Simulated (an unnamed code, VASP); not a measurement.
# Cross-check of SnO2 between VASP and the unnamed code, part 3 of 3

Aim: how closely do two programs agree when they are given the same cell, functional and k mesh? The cell is taken from a series of runs on this material, whose earlier steps may have relaxed, scaled, displaced or heated it; both programs get it as it stands.

VASP 6.6.1 and the unnamed code.

So far: The starting structure; the unnamed code: zone-centre phonons, PBE, pair 1; VASP: zone-centre phonons, PBE, pair 1; Differences.

### Step 5. The unnamed code: zone-centre phonons, PBE, pair 2

Level of this step: the unnamed code beside VASP: Kohn-Sham DFT, plane waves, PBE (unnamed code).

Second derivatives magnify differences that forces hide, and they need a tight electronic threshold.

The cell is taken from a series of runs on this material, whose earlier steps may have relaxed, scaled, displaced or heated it; both programs get it as it stands.

The input, input.yaml:

```yaml
crystal:
  lattice:
    - [3.070411761, 0.0, 0.0]
    - [-1.5352058805, 2.6590545851, 0.0]
    - [0.0, 0.0, 28.7]
  atoms:
    - { symbol: Sn, position: [0.3333333333, 0.6666666667, 0.3484320557] }
    - { symbol: O, position: [0.6666666667, 0.3333333333, 0.3914061706] }
    - { symbol: O, position: [0.6666666667, 0.3333333333, 0.3054579408] }
  periodic: [true, true, false]
kpoints:
  mp_grid: { grid: [12, 12, 1] }
hamiltonian:
  xc: pbe
  pseudopotentials: { kind: paw, paw: { folder: soft_1 } }
scf:
  occupations: { method: fixed }
output:
  eigenvalues: true
phonons:
  method: dfpt
```

Started as:

```bash
$ dft run input.yaml --threads 4 --pin off --max-ram 16384MiB --backend cpu --events-out ev --progress --plain --runs-dir out
```

Numbers of over 12 decimals in the logs are rounded to 6 here.

Output:

```text
[...]
Crystal: 3 atoms, lattice volume = 234.318 Å³
Basis set: ecut = 420 eV, 4571 PW (Γ), exchange–correlation on 48×48×384 points (8 copies of the dense FFT grid, shifted against one another)
Bands: 17, of which v1, the nominal top of the filled ones, is band 13 counted from 1 (12 counted from 0)
Symmetry: 12 space group operations
[...]
k-point 2: bands = [... 9 lower, -10.2032, -10.1663, -9.3277, -9.0816, -6.5475, -1.4413, -0.0408, 0.3679]
  k-point 42: bands = [... 9 lower, -11.7796, -11.5878, -10.0496, -8.5993, -4.3576, -2.9912, 1.1251, 1.6604]
[...]
ASR residual: 5.972e-5 → 0.000e0 eV/Å²; symmetrization residual: 8.197e-6 eV/Å²
[...]
ASR residual per site (eV/Å²): 5.97e-5 3.77e-5 4.63e-5
  Γ frequencies (cm⁻¹): 0.00 0.00 0.00 63.91 63.91 337.51 337.51 527.74 622.11
[...]
[key lines of the parts left out:]
SCF converged after 10 iterations
Free energy (F): -7157.141912 eV
Fermi energy:    -8.524878 eV
```

The job ended after 34 s (4 threads of Arm Neoverse V1, shared host; peak memory 0.95 GiB).

### Step 6. VASP: zone-centre phonons, PBE, pair 2

The same cell, functional and mesh now go to VASP, with its own data sets.

The input, INCAR:

```
SYSTEM = SnO2
PREC = Accurate
ENCUT = 600
EDIFF = 1E-08
NELM = 120
ISMEAR = 0
SIGMA = 0.01
LREAL = .FALSE.
ALGO = Normal
GGA = PE
NBANDS = 19
LORBIT = 11
LWAVE = .FALSE.
LCHARG = .FALSE.
ISIF = 2
LDIPOL = .TRUE.
IDIPOL = 3
DIPOL = 0.5 0.5 0.348
LVHAR = .TRUE.
IBRION = 8
LASPH = .TRUE.
GGA_COMPAT = .FALSE.
EFERMI = MIDGAP
NELMDL = -8
KPAR = 2
```

The input, POSCAR:

```
SnO2
1.0
    3.0704117610      0.0000000000      0.0000000000
   -1.5352058805      2.6590545851      0.0000000000
    0.0000000000      0.0000000000     28.7000000000
Sn O
1 2
Direct
    0.3333333333      0.6666666667      0.3484320557
    0.6666666667      0.3333333333      0.3914061706
    0.6666666667      0.3333333333      0.3054579408
```

The input, KPOINTS:

```
Automatic mesh
0
Gamma
12 12 1
0 0 0
```

PAW data sets: Sn_d and O (PBE family, release 64).

Started as:

```bash
$ mpirun -np 2 vasp_std
```

Output:

```text
[... set-up lines as in an earlier step ...]
 entering main loop
       N       E                     dE             d eps       ncg     rms          rms(c)
DAV:   1     0.254262510401E+03    0.25426E+03   -0.12521E+04   818   0.127E+03
DAV:   2     0.182671493197E+02   -0.23600E+03   -0.22653E+03   974   0.286E+02
DAV:   3    -0.186163542830E+02   -0.36884E+02   -0.36467E+02   899   0.136E+02
DAV:   4    -0.196593551699E+02   -0.10430E+01   -0.10422E+01  1002   0.275E+01
[...]
DAV:  27    -0.167169671433E+02   -0.13676E-07    0.99615E-11   685   0.691E-05    0.616E-06
DAV:  28    -0.167169671560E+02   -0.12667E-07    0.81998E-11   662   0.584E-05    0.437E-06
DAV:  29    -0.167169671588E+02   -0.27808E-08    0.12431E-10   678   0.363E-05
   1 F= -.16716967E+02 E0= -.16716967E+02  d E =0.000000E+00
 Linear response reoptimize wavefunctions to high precision
DAV:   1    -0.167169671616E+02   -0.27712E-08    0.11483E-10   618   0.301E-05
DAV:   2    -0.167169671615E+02    0.43656E-10    0.12439E-10   676   0.132E-05
 Linear response DOF=           4
 Linear response progress:
[...]
RMM:   3    -0.394020999018E+00   -0.11058E-02   -0.17818E-02  1352   0.762E-01    0.403E-01
RMM:   4    -0.391226979606E+00    0.27940E-02   -0.37068E-03  1296   0.378E-01    0.634E-02
[...]
RMM:   8    -0.392078144261E+00   -0.24623E-04   -0.46745E-06  1442   0.733E-03    0.136E-03
RMM:   9    -0.392140878615E+00   -0.62734E-04   -0.60572E-06  1340   0.632E-03    0.802E-04
RMM:  10    -0.392150542576E+00   -0.96640E-05   -0.36574E-06  1453   0.315E-03    0.359E-04
[... 100 further cycles ...]
RMM: 111    -0.392152185152E+00   -0.48696E-09   -0.32262E-06   954   0.902E-04    0.999E-07
RMM: 112    -0.392152185024E+00    0.12786E-09   -0.54993E-06   954   0.903E-04    0.426E-06
RMM: 113    -0.392152184935E+00    0.88655E-10   -0.26965E-06   966   0.902E-04    0.111E-06
RMM: 114    -0.392152184093E+00    0.84153E-09   -0.51559E-06   967   0.904E-04    0.303E-06
[...]
RMM: 118    -0.392152182730E+00    0.47449E-09   -0.45187E-06   960   0.907E-04    0.175E-06
RMM: 119    -0.392152182584E+00    0.14686E-09   -0.62748E-06   975   0.905E-04    0.243E-06
RMM: 120    -0.392152182360E+00    0.22354E-09   -0.46403E-06   958   0.903E-04    0.131E-06
 first order change of Fermi-energy  -0.84039E+00
 force on displaced ion       2 direction 3 :  -0.000  -0.000 -19.061
 Linear response finished
```

Parts of OUTCAR (step 6):

```text
  Total        1.2441916      1.2441916      0.1021338      0.0000000      0.0000000      0.0000000
  in kB        8.5073063      8.5073063      0.6983519      0.0000000      0.0000000      0.0000000
  external PRESSURE =       5.9043215 kB  Pullay stress =       0.0000000 kB

 POSITION                                       TOTAL-FORCE (eV/Angst)
 -----------------------------------------------------------------------------------
     -0.00000      1.77270     10.00000         0.000000      0.000000      0.000000
      1.53521      0.88635     11.23336        -0.000000     -0.000000      0.073790
      1.53521      0.88635      8.76664        -0.000000     -0.000000     -0.073790
 -----------------------------------------------------------------------------------
    total drift:                               -0.000001      0.000000     -0.000048

[... 2 further parts left out ...]
```

### Step 7. Side by side

The two programs side by side:

```
                              quantity  unnamed  VASP  difference
frequency 1 of the sorted lists (cm⁻¹)     0.0  -38.9       +38.9
```

That frequency is where the two lists differ most. Here are all the zone-centre modes by rising frequency (cm⁻¹; imaginary ones negative). Three are rigid translations and should lie at zero:

```
program                                                      modes
 unnamed     0.0, 0.0, 0.0, 63.9, 63.9, 337.5, 337.5, 527.7, 622.1
   VASP  -38.9, -0.1, -0.1, 80.8, 80.8, 342.1, 342.1, 555.0, 623.6
```

Not compared: the zone-centre modes one by one (VASP has an acoustic mode far from zero). Where the cell holds vacuum, a pressure given here is an average over it and none of the material.

### Step 8. Outcome

| Property | Result |
| --- | --- |
| difference in frequency 1 of the sorted lists (zone-centre phonons, PBE, pair 1) | 39 cm⁻¹ |
| difference in frequency 1 of the sorted lists (zone-centre phonons, PBE, pair 2) | 39 cm⁻¹ |

**Reading.** The difference in frequency 1 of the sorted lists is 39 cm⁻¹ (zone-centre phonons, PBE, pair 1). What causes the difference of the zone-centre phonons, PBE, pair 1 pair stays open here. What causes the difference of the zone-centre phonons, PBE, pair 2 pair stays open here. VASP runs on this material, other cells and data sets included, that failed, so that no pair exists: zone-centre phonons, PBE (timeout). Such differences can come from data sets, numerical settings and the points named under the comparisons, not from the functional's error against experiment.

### Rerun: the dipole correction in a response run

Step 3, named below, is in an earlier part.

The input of VASP's phonon run in step 3 combines linear response (IBRION = 8) with the dipole correction (LDIPOL). VASP doesn't warn of that, but in this version the combination can spoil the modes that move atoms along the normal. The modes show it: a free slab can be moved in any direction at no cost, so three of them must be zero, yet only two lie within 10 cm⁻¹ of zero.

The rerun leaves the dipole correction out. Changes to INCAR:

```diff
-LDIPOL = .TRUE.
-IDIPOL = 3
-DIPOL = 0.5 0.5 0.348
-LVHAR = .TRUE.
-KPAR = 2
+KPAR = 16
```

KPAR shares the k points among the ranks. Before and after:

| run | LDIPOL |
| --- | --- |
| first run | on |
| rerun | off |
| finite displacements | on |

The modes in cm⁻¹, with imaginary ones negative and each column sorted, so that a row need not be the same vibration throughout:

| no. | first run | rerun | finite displacements |
| --- | --- | --- | --- |
| 1 | -39.2 | -0.2 | -0.1 |
| 2 | -0.2 | -0.2 | 0.0 |
| 3 | -0.1 | -0.1 | 0.0 |
| 4 | 75.3 | 75.3 | 75.8 |
| 5 | 124.6 | 124.6 | 121.7 |
| 6 | 344.6 | 344.6 | 344.7 |
| 7 | 351.2 | 351.2 | 351.1 |
| 8 | 562.1 | 533.5 | 536.2 |
| 9 | 624.7 | 623.9 | 623.9 |

Finite displacements (IBRION = 6) are an independent check, and do work with the dipole correction. Row by row, the rerun and that check differ by at most 2.9 cm⁻¹. The first run was on 2 MPI ranks of AMD EPYC 7R13 (Zen 3), shared host. The new runs used another build of VASP 6.6.1, on 16 MPI ranks of AMD EPYC (Zen 4) in a virtual machine, shared host.

Other runs of this study shared this setting, and were rerun too (modes are numbered from the lowest):

| run | quantity | first | rerun |
| --- | --- | --- | --- |
| PBE phonon run, first cell vector 3.070 Å (step 6) | mode 1 (cm⁻¹) | -38.9 | -0.1 |
|  | mode 8 (cm⁻¹) | 555.0 | 526.5 |

Row by row, the first run and the rerun differ most at no. 1 (-39.2 against -0.2 cm⁻¹) and no. 8 (562.1 against 533.5 cm⁻¹). These values supersede the first ones. Other numbers and conclusions above still rest on the first settings, and may be off too.

[Lines on the potential files, build, host, timing and source positions are cut from VASP's logs without a mark.]

[Logs are printed without paths, hosts, clocks, repeated set-up lines and the standing remarks that a program may print on its own settings, such as how far it seeks lower states.]

[Hosts, paths, dates, database ids (printed as entryN), source tags and the programs' standing remarks are cut or masked in the printed files.]

[VASP runs that did not converge can be left out without a line of their own.]
